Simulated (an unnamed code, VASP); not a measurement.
# Cross-check of WSeS between VASP and the unnamed code, part 2 of 2

Wanted: the spread between two codes on one cell, functional and k mesh. The cell is taken from a series of runs on this material, whose earlier steps may have relaxed, scaled, displaced or heated it; both programs get it as it stands.

VASP 6.6.1 and the unnamed code.

So far: Set-up; VASP: zone-centre phonons, PBEsol, pair 1.

**3. The unnamed code: zone-centre phonons, PBEsol, pair 1**

Level of this step: the unnamed code beside VASP: Kohn-Sham DFT, plane waves, PBEsol (unnamed code).

The unnamed code runs on its PAW soft_1 files.

The same cell, functional and mesh now go to the unnamed code, which takes its cutoff from its data sets.

input.yaml

```yaml
crystal:
  lattice:
    - [3.2069962185, 0.0, 0.0]
    - [-1.6034981092, 2.832886999, 0.0]
    - [0.0, 0.0, 30.4]
  atoms:
    - { symbol: W, position: [0.3341487196, 0.6682974393, 0.329743044] }
    - { symbol: S, position: [0.6661961511, 0.3323923022, 0.3797923029] }
    - { symbol: Se, position: [0.6663217959, 0.3326435918, 0.2740172846] }
  periodic: [true, true, false]
kpoints:
  mp_grid: { grid: [12, 12, 1] }
hamiltonian:
  xc: pbesol
  pseudopotentials: { kind: paw, paw: { folder: soft_1 }, xc_functional: pbe }
scf:
  occupations: { method: fixed }
output:
  eigenvalues: true
phonons:
  method: dfpt
```

Run with:

```console
$ dft run input.yaml --threads 4 --pin off --max-ram 16384MiB --backend cpu --events-out ev --progress --plain --runs-dir out
```

Numbers of over 12 decimals in the logs are rounded to 6 here.

Output:

```text
zone centre: on kpoints.mp_grid the ground state, and the responses unless they are solved on pairs of k-points, stand on 43 of the mesh's 144 k-points, reduced under 2 symmetry operations, with k and −k counted as one. Each operation leaves every solved displacement unchanged or reverses it
Engine: dft, aarch64-unknown-linux-gnu
Pseudopotentials: kind: paw
Pseudopotential: W, paw, valence charge 14, recommended cutoff 420 eV (normal), soft_1/W.paw
Pseudopotential: S, paw, valence charge 6, recommended cutoff 420 eV (normal), soft_1/S.paw
Pseudopotential: Se, paw, valence charge 16, recommended cutoff 420 eV (normal), soft_1/Se.paw
Functional definition: PBEsol
  exchange = pbesol_x
  correlation = pbesol_c
Crystal: 3 atoms, lattice volume = 276.186 Å³
Basis set: ecut = 420 eV, 5501 PW (Γ), exchange–correlation on 48×48×432 points (8 copies of the dense FFT grid, shifted against one another)
Bands: 22, of which v1, the nominal top of the filled ones, is band 18 counted from 1 (17 counted from 0)
Symmetry: 2 space group operations
k-points: 43 of 144 (time reversal used)
Non-local potential: W, projectors of the file, l = 0: 3, l = 1: 2, l = 2: 2, l = 3: 1
Non-local potential: S, projectors of the file, l = 0: 2, l = 1: 2, l = 2: 1
Non-local potential: Se, projectors of the file, l = 0: 2, l = 1: 2, l = 2: 3, l = 3: 1
PAW form: soft (Blöchl's): semilocal exchange-correlation on the pseudo side does not see the compensation charge
PAW frozen core: W, regenerated for the run's functional, and the local potential with it (the file was generated under x = pbe(κ = 0.804, μ = 0.219515), c = pbe(β = 0.066725))
PAW frozen core: S, regenerated for the run's functional, and the local potential with it (the file was generated under x = pbe(κ = 0.804, μ = 0.219515), c = pbe(β = 0.066725))
PAW frozen core: Se, regenerated for the run's functional, and the local potential with it (the file was generated under x = pbe(κ = 0.804, μ = 0.219515), c = pbe(β = 0.066725))
PAW one-centre angular grid: W, 590 points (default); XC on 64 Gauss nodes
PAW one-centre angular grid: S, 110 points (default); XC on 64 Gauss nodes
PAW one-centre angular grid: Se, 590 points (default); XC on 64 Gauss nodes
Initial density: superposition of atomic densities (neutral atoms: chi_scale 0, normalization atom)
Initial wavefunctions: pseudopotential atomic-orbital guess
Functional: x = pbesol(κ = 0.804, μ = 0.123457), c = pbesol(β = 0.046)
SCF iter   1: F=—  HF=-16569.268952 eV  |F-HF|=—  |Δ(HF+E_count)|=         —  Δρ=1.80e-2  dr2=1.43e0  ethr=3.10e-3  ⟨swp⟩=7.2  Hψ=5419  notcnv=0  defer=77
preconditioner: auto → Resta (q_TF=auto, 1.943 Å⁻¹)  ε∞=2.2  [insulator: Δε(μ)=1.569 eV  Ē_g=8.777 eV  n_scr=18 (ndim 8)  ℏωp=9.5 eV  f_vac=0.764  ε∞_Penn≈2.2  vacuum switching on, ρ_ref=5.6e-3 e/Å³]
SCF iter   2: F=—  HF=-16568.983168 eV  |F-HF|=—  |Δ(HF+E_count)|=   2.86e-1  Δρ=9.36e-3  dr2=9.99e-1  ethr=3.10e-3  ⟨swp⟩=4.6  Hψ=2195  notcnv=0  defer=82
SCF iter   3: F=—  HF=-16568.979287 eV  |F-HF|=—  |Δ(HF+E_count)|=   3.88e-3  Δρ=6.91e-3  dr2=1.16e0  ethr=2.78e-3  ⟨swp⟩=4.1  Hψ=1601  notcnv=0  defer=76
SCF iter   4: F=—  HF=-16568.865789 eV  |F-HF|=—  |Δ(HF+E_count)|=   1.13e-1  Δρ=2.31e-3  dr2=1.20e-2  ethr=2.78e-3  ⟨swp⟩=3.2  Hψ=1514  notcnv=0  defer=76
SCF iter   5: F=—  HF=-16568.873609 eV  |F-HF|=—  |Δ(HF+E_count)|=   7.82e-3  Δρ=1.52e-3  dr2=9.15e-3  ethr=3.34e-5  ⟨swp⟩=4.7  Hψ=2390  notcnv=0  defer=86
SCF iter   6: F=—  HF=-16568.872060 eV  |F-HF|=—  |Δ(HF+E_count)|=   1.55e-3  Δρ=4.11e-4  dr2=1.14e-3  ethr=2.54e-5  ⟨swp⟩=3.6  Hψ=1995  notcnv=0  defer=86
SCF iter   7: F=—  HF=-16568.871997 eV  |F-HF|=—  |Δ(HF+E_count)|=   6.33e-5  Δρ=1.30e-4  dr2=6.94e-5  ethr=3.16e-6  ⟨swp⟩=2.9  Hψ=1626  notcnv=0  defer=86
SCF iter   8: F=—  HF=-16568.872010 eV  |F-HF|=—  |Δ(HF+E_count)|=   1.34e-5  Δρ=2.62e-5  dr2=5.22e-6  ethr=1.93e-7  ⟨swp⟩=3.5  Hψ=1862  notcnv=0  defer=85
SCF iter   9: F=—  HF=-16568.872015 eV  |F-HF|=—  |Δ(HF+E_count)|=   4.24e-6  Δρ=8.09e-6  dr2=7.81e-7  ethr=1.45e-8  ⟨swp⟩=3.3  Hψ=2054  notcnv=0  defer=82
SCF iter  10: F=—  HF=-16568.872009 eV  |F-HF|=—  |Δ(HF+E_count)|=   5.67e-6  Δρ=2.12e-6  dr2=4.46e-8  ethr=2.17e-9  ⟨swp⟩=3.5  Hψ=1973  notcnv=0  defer=74
SCF iter  11: F=—  HF=-16568.872009 eV  |F-HF|=—  |Δ(HF+E_count)|=   1.16e-8  Δρ=5.74e-7  dr2=2.71e-9  ethr=1.24e-10  ⟨swp⟩=3.2  Hψ=1764  notcnv=0  defer=73
SCF iter  12: F=—  HF=-16568.872009 eV  |F-HF|=—  |Δ(HF+E_count)|=   4.63e-9  Δρ=1.22e-7  dr2=2.31e-10  ethr=7.53e-12  ⟨swp⟩=3.7  Hψ=2007  notcnv=0  defer=73
SCF iter  13: F=-16568.872009 eV  HF=-16568.872009 eV  |F-HF|=4.73e-11  |Δ(HF+E_count)|=  3.20e-10  Δρ=5.19e-8  dr2=4.81e-11  ethr=1.00e-12  ⟨swp⟩=20.3  Hψ=9374  notcnv=0
SCF 1 converged in 13 iterations: F = -16568.872009 eV  dr2 = 4.81e-11
  greatest PAW one-centre occupation: 1.000 electrons in one spin orbital (limit 2), on the Se atom at site 2 (counted from 0), in its partial waves of l = 2
DFPT response loops at Γ: preconditioner auto → none (the input reference at scf.mixing.eps_inf says where Resta's filter doesn't serve); β = 0.50; Broyden in place of MSR1
SCF converged after 13 iterations
Free energy (F): -16568.872009 eV
Harris-Foulkes:  -16568.872009 eV  (|F-HF|=4.73e-11)
Internal energy: -16568.872009 eV  (E = F + TS)
E sigma→0 (E₀):  -16568.872009 eV
Fermi energy:    -5.501973 eV
--- Per-component energies (eV) ---
  E_band       = -1145.050768
  E_kinetic    = 639.127827
  E_local      = -82429.441374  (includes V_loc(G=0)·N_el)
  E_nonlocal   = -340.654869
  E_hartree    = 40876.647091
  E_xc         = -438.875044
  E_vxc        = -404.552157  (∫ρ·V_xc dr)
  E_paw        = -11129.567872  (= ΣΔE_a)
  E_vpaw       = -362.824718  (= ΣTr[D̂ρ^β])
  E_aug_tail   = -0.000220  (compensation charges beyond the density's cutoff)
  E_ewald      = 36252.600194
  E_core_change = 1.292259  (= ΣΔE_core)
  E_smearing   = -0.000000  (= −TS)
  E_closure    = 0.000000  (closes the sum)
  Σ components = -16568.872009   (vs F -16568.872009, Δ=0.00e0)
--- Band table (eV; the first three rows and the last of 43) ---
  k-point 0: bands = [... 14 lower, -7.6711, -6.8861, -6.7256, -5.5175, -2.5861, -2.4680, -2.3560, -2.1479]
  k-point 1: bands = [... 14 lower, -7.9024, -6.8693, -6.8393, -5.5751, -2.7809, -2.6779, -2.3471, -2.1988]
  k-point 2: bands = [... 14 lower, -7.9106, -7.1225, -6.9170, -5.8444, -3.2973, -2.6943, -2.5785, -1.8021]
  k-point 42: bands = [... 14 lower, -8.9856, -8.6999, -7.3163, -6.0838, -3.2426, -2.3303, -2.1760, -0.6205]
--- Phonons (Γ-DFPT): 9 representative perturbations + reference, on 43 of 144 k-points (Σ response iterations 42) ---
  k mesh reduced under 2 symmetry operations, with k and −k counted as one. Each operation leaves every solved displacement unchanged or reverses it
  ASR residual: 9.747e-5 → 0.000e0 eV/Å²; symmetrization residual: 9.345e-6 eV/Å²
  ASR residual per site (eV/Å²): 9.41e-5 9.75e-5 5.46e-6
  Γ frequencies (cm⁻¹): 0.00 0.00 0.00 200.18 202.43 279.55 325.15 329.60 414.93
  non-analytic LO–TO correction: not included (Born effective charges unavailable; polar crystals: no LO–TO splitting at Γ)
```

Wall time 98 s (4 threads of Arm Neoverse V1, shared host); peak memory 1.3 GiB.

The column dr2 measures how far the density is from self-consistency, as an energy; F and HF (Harris–Foulkes) agree once it is small.

**4. Comparison**

Known differences besides the potentials themselves: fixed occupations in the unnamed code, narrow Gaussian smearing in VASP; the unnamed code cuts the interaction across the vacuum, VASP repeats the sheet with a dipole correction (LDIPOL); the data sets hold 36 valence electrons in the unnamed code (on its PAW soft_1 files) and 18 in VASP; the cutoff is 420 eV in the unnamed code and 600 eV in VASP; the unnamed code makes its cores anew for this functional, VASP keeps those of its PBE data sets. Total energies have different zeros and are not compared.

The two programs side by side:

```csv
quantity,unnamed code,VASP,difference
frequency 1 of the sorted lists (cm⁻¹),0.0,-26.5,+26.5
```

That frequency is where the two lists differ most. Here are all the zone-centre modes by rising frequency (cm⁻¹; imaginary ones negative). Three are rigid translations and should lie at zero:

```csv
program,modes
unnamed code,"0.0, 0.0, 0.0, 200.2, 202.4, 279.6, 325.1, 329.6, 414.9"
VASP,"-26.5, 0.0, 0.0, 201.0, 203.2, 283.6, 326.9, 331.3, 435.2"
```

Not compared: the zone-centre modes one by one (VASP has an acoustic mode far from zero). Where the cell holds vacuum, a pressure given here is an average over it and none of the material.

**5. VASP: zone-centre phonons, PBEsol, pair 2**

Second derivatives magnify differences that forces hide, and they need a tight electronic threshold.

INCAR

```
SYSTEM = WSeS
PREC = Accurate
ENCUT = 600
EDIFF = 1E-08
NELM = 120
ISMEAR = 0
SIGMA = 0.01
LREAL = .FALSE.
ALGO = Normal
GGA = PS
NBANDS = 15
LASPH = .TRUE.
LORBIT = 11
LWAVE = .FALSE.
LCHARG = .FALSE.
ISIF = 2
LDIPOL = .TRUE.
IDIPOL = 3
DIPOL = 0.5 0.5 0.328
LVHAR = .TRUE.
IBRION = 8
GGA_COMPAT = .FALSE.
EFERMI = MIDGAP
NELMDL = -8
KPAR = 2
```

POSCAR

```
WSeS
1.0
    3.3032061050      0.0000000000      0.0000000000
   -1.6516030525      2.7773401950      0.0000000000
    0.0000000000      0.0000000000     30.4000000000
W S Se
1 1 1
Direct
    0.3320212730      0.6640425459      0.3297425331
    0.6674072848      0.3348145696      0.3795963102
    0.6672381089      0.3344762178      0.2742137882
```

KPOINTS

```
Automatic mesh
0
Gamma
12 12 1
0 0 0
```

PAW data sets: W, S and Se (PBE family, release 64).

Run with:

```console
$ mpirun -np 2 vasp_std
```

Output:

```text
[banner, memory and clock lines left out]
running    2 mpi-ranks, on    1 nodes
[...]
[... a notice as in an earlier step ...]

 LDA part: xc-table for (Slater+PW92), standard interpolation
 POSCAR, INCAR and KPOINTS ok, starting setup
[...]
entering main loop
       N       E                     dE             d eps       ncg     rms          rms(c)
DAV:   1     0.144010030351E+03    0.14401E+03   -0.60235E+03  1290   0.941E+02
DAV:   2    -0.649223630128E+01   -0.15050E+03   -0.14060E+03  2241   0.160E+02
DAV:   3    -0.250908969391E+02   -0.18599E+02   -0.18460E+02  1843   0.724E+01
DAV:   4    -0.254808098413E+02   -0.38991E+00   -0.38837E+00  1686   0.132E+01
[...]
DAV:  30    -0.242420438610E+02   -0.22644E-07    0.45827E-10  1429   0.754E-05    0.549E-05
DAV:  31    -0.242420438772E+02   -0.16161E-07    0.61288E-10  1310   0.374E-05    0.331E-05
DAV:  32    -0.242420438858E+02   -0.86884E-08    0.64952E-10  1282   0.241E-05
   1 F= -.24242044E+02 E0= -.24242044E+02  d E =0.000000E+00
[...]
RMM:  10    -0.692563158303E-01    0.21079E-06    0.95933E-10  2282   0.505E-05    0.779E-06
RMM:  11    -0.692562701413E-01    0.45689E-07   -0.84574E-09  2377   0.375E-05    0.209E-06
RMM:  12    -0.692562761482E-01   -0.60068E-08   -0.70836E-09  2235   0.324E-05    0.127E-06
 first order change of Fermi-energy   0.26532E-01
 force on displaced ion       3 direction 2 :   0.000  -9.214   0.419
 Linear response progress:
  Degree of freedom:   9/  9
       N       E                     dE             d eps       ncg     rms          rms(c)
RMM:   1    -0.145217175309E+00   -0.14522E+00    0.73683E-02  3667   0.198E+00
RMM:   2    -0.126626193622E+00    0.18591E-01   -0.11576E-02  2248   0.685E-01    0.317E-01
RMM:   3    -0.122249073267E+00    0.43771E-02   -0.13221E-02  2291   0.407E-01    0.225E-01
RMM:   4    -0.121491949977E+00    0.75712E-03   -0.79394E-04  2120   0.140E-01    0.153E-01
[...]
RMM:  23    -0.122060628410E+00   -0.45956E-07   -0.49762E-08  2308   0.324E-05    0.610E-07
RMM:  24    -0.122060675503E+00   -0.47093E-07   -0.38673E-08  2179   0.319E-05    0.738E-07
RMM:  25    -0.122060680811E+00   -0.53077E-08   -0.33387E-08  1962   0.313E-05    0.462E-07
 first order change of Fermi-energy  -0.10655E+01
 force on displaced ion       3 direction 3 :  -0.000   0.422 -18.435
 Linear response finished
```

OUTCAR, selected parts (step 5):

```text
  Total       -2.2785193     -0.6033059     -0.0844965      0.0000000     -0.0002965      0.0000000
  in kB      -13.0895572     -3.4658504     -0.4854126      0.0000000     -0.0017033      0.0000000
  external PRESSURE =      -5.6802734 kB  Pullay stress =       0.0000000 kB

 POSITION                                       TOTAL-FORCE (eV/Angst)
 -----------------------------------------------------------------------------------
      0.00000      1.84427     10.02417         0.000000     -0.001602      0.011561
      1.65160      0.92989     11.53973        -0.000000      0.000740     -0.030612
      1.65160      0.92895      8.33610         0.000000      0.000863      0.019051
 -----------------------------------------------------------------------------------
    total drift:                               -0.000000      0.000051     -0.000046

[... 1 part as in an earlier step ...]

[... 1 further part left out ...]
```

**6. The unnamed code: zone-centre phonons, PBEsol, pair 2**

The same cell, functional and mesh now go to the unnamed code, which takes its cutoff from its data sets.

The cell is taken from a series of runs on this material, whose earlier steps may have relaxed, scaled, displaced or heated it; both programs get it as it stands.

input.yaml, the sections that differ from step 3:

```yaml
crystal:
  lattice:
    - [3.303206105, 0.0, 0.0]
    - [-1.6516030525, 2.777340195, 0.0]
    - [0.0, 0.0, 30.4]
  atoms:
    - { symbol: W, position: [0.332021273, 0.6640425459, 0.3297425331] }
    - { symbol: S, position: [0.6674072848, 0.3348145696, 0.3795963102] }
    - { symbol: Se, position: [0.6672381089, 0.3344762178, 0.2742137882] }
  periodic: [true, true, false]
# kpoints, hamiltonian, scf, output, phonons: as in step 3
```

Run with:

```console
$ dft run input.yaml --threads 4 --pin off --max-ram 16384MiB --backend cpu --events-out ev --progress --plain --runs-dir out
```

Output:

```text
[...]
Crystal: 3 atoms, lattice volume = 278.893 Å³
Basis set: ecut = 420 eV, 5557 PW (Γ), exchange–correlation on 48×48×432 points (8 copies of the dense FFT grid, shifted against one another)
Bands: 22, of which v1, the nominal top of the filled ones, is band 18 counted from 1 (17 counted from 0)
Symmetry: 2 space group operations
k-points: 43 of 144 (time reversal used)
[...]
k-point 2: bands = [... 14 lower, -8.2013, -7.4428, -6.8214, -5.7556, -3.1672, -2.8837, -2.7214, -1.9496]
  k-point 42: bands = [... 14 lower, -8.8923, -8.8179, -7.3692, -5.9645, -3.3170, -2.7333, -2.1366, -0.6541]
[...]
ASR residual: 3.149e-5 → 0.000e0 eV/Å²; symmetrization residual: 9.214e-6 eV/Å²
  ASR residual per site (eV/Å²): 1.52e-5 3.15e-5 1.61e-5
  Γ frequencies (cm⁻¹): 0.00 0.00 0.00 199.04 201.97 278.98 322.19 328.33 412.97
[...]
[key lines of the parts left out:]
SCF converged after 14 iterations
Free energy (F): -16568.854412 eV
Fermi energy:    -5.479642 eV
```

The job ended after 92 s (4 threads of Arm Neoverse V1, shared host; peak memory 1.3 GiB).

**7. Differences**

What differs besides the data sets and the points named for the pairs above, as far as they apply: the data sets hold 36 valence electrons in the unnamed code (on its PAW soft_1 files) and 18 in VASP. Total energies have different zeros and are not compared.

Compared:

```csv
quantity,unnamed code,VASP,difference
frequency 1 of the sorted lists (cm⁻¹),0.0,-26.5,+26.5
```

That frequency is where the two lists differ most. Here are all the zone-centre modes by rising frequency (cm⁻¹; imaginary ones negative). Three are rigid translations and should lie at zero:

```csv
program,modes
unnamed code,"0.0, 0.0, 0.0, 199.0, 202.0, 279.0, 322.2, 328.3, 413.0"
VASP,"-26.5, 0.0, 0.0, 199.8, 202.8, 282.9, 323.9, 330.1, 433.0"
```

Not compared: the zone-centre modes one by one (VASP has an acoustic mode far from zero). Where the cell holds vacuum, a pressure given here is an average over it and none of the material.

**8. Results**

| Quantity | Value |
| --- | --- |
| difference in frequency 1 of the sorted lists (zone-centre phonons, PBEsol, pair 1) | 27 cm⁻¹ |
| difference in frequency 1 of the sorted lists (zone-centre phonons, PBEsol, pair 2) | 26 cm⁻¹ |

The difference in frequency 1 of the sorted lists is 27 cm⁻¹ (zone-centre phonons, PBEsol, pair 1). The data sets hold unlike numbers of valence electrons (36 in the unnamed code and 18 in VASP), so part of the differences may come from the potentials. What causes the difference of the zone-centre phonons, PBEsol, pair 1 pair stays open here. What causes the difference of the zone-centre phonons, PBEsol, pair 2 pair stays open here. How closely two codes agree says nothing of how well the functional describes the real material.

**Rerun: the dipole correction in a response run**

The input of VASP's phonon run in step 5 combines linear response (IBRION = 8) with the dipole correction (LDIPOL). VASP doesn't warn of that, but in this version the combination can spoil the modes that move atoms along the normal. The modes show it: a free slab can be moved in any direction at no cost, so three of them must be zero, yet only two lie within 10 cm⁻¹ of zero.

The rerun leaves the dipole correction out. Changes to INCAR:

```diff
-LDIPOL = .TRUE.
-IDIPOL = 3
-DIPOL = 0.5 0.5 0.328
-LVHAR = .TRUE.
-KPAR = 2
+KPAR = 16
```

KPAR shares the k points among the ranks. Before and after:

| run | LDIPOL |
| --- | --- |
| first run | on |
| rerun | off |
| finite displacements | on |

The modes in cm⁻¹, with imaginary ones negative and each column sorted, so that a row need not be the same vibration throughout:

| no. | first run | rerun | finite displacements | unnamed code, unchanged |
| --- | --- | --- | --- | --- |
| 1 | -26.5 | 0.0 | 0.0 | 0.0 |
| 2 | 0.0 | 0.0 | 0.0 | 0.0 |
| 3 | 0.0 | 0.0 | 0.0 | 0.0 |
| 4 | 199.8 | 199.9 | 199.8 | 199.0 |
| 5 | 202.8 | 202.7 | 202.7 | 202.0 |
| 6 | 282.9 | 280.9 | 280.9 | 279.0 |
| 7 | 323.9 | 323.9 | 323.8 | 322.2 |
| 8 | 330.1 | 330.0 | 330.0 | 328.3 |
| 9 | 433.0 | 415.7 | 415.7 | 413.0 |

Finite displacements (IBRION = 6) are an independent check, and do work with the dipole correction. Row by row, the rerun and that check differ by at most 0.1 cm⁻¹. The first run was on 2 MPI ranks of Intel Xeon Platinum 8259CL at 2.50GHz (Skylake/Cascade Lake), shared host. The new runs used another build of VASP 6.6.1, on 16 MPI ranks of AMD EPYC (Zen 4) in a virtual machine, shared host.

Other runs of this study shared this setting, and were rerun too (modes are numbered from the lowest):

| run | quantity | first | rerun |
| --- | --- | --- | --- |
| PBEsol phonon run, first cell vector 3.207 Å | mode 1 (cm⁻¹) | -26.5 | 0.0 |
|  | mode 9 (cm⁻¹) | 435.2 | 417.8 |

Row by row, the first run and the rerun differ most at no. 1 (-26.5 against 0.0 cm⁻¹) and no. 9 (433.0 against 415.7 cm⁻¹). Row by row, the rerun and the unnamed code differ by at most 2.8 cm⁻¹. The new values replace the first ones. The other numbers above are still those of the first settings.

[Lines on the potential files, build, host, timing and source positions are cut from VASP's logs without a mark.]

[Logs are printed without paths, hosts, clocks, repeated set-up lines and the standing remarks that a program may print on its own settings, such as how far it seeks lower states.]

[Hosts, paths, dates, database ids (printed as entryN), source tags and the programs' standing remarks are cut or masked in the printed files.]

[VASP runs that did not converge can be left out without a line of their own.]
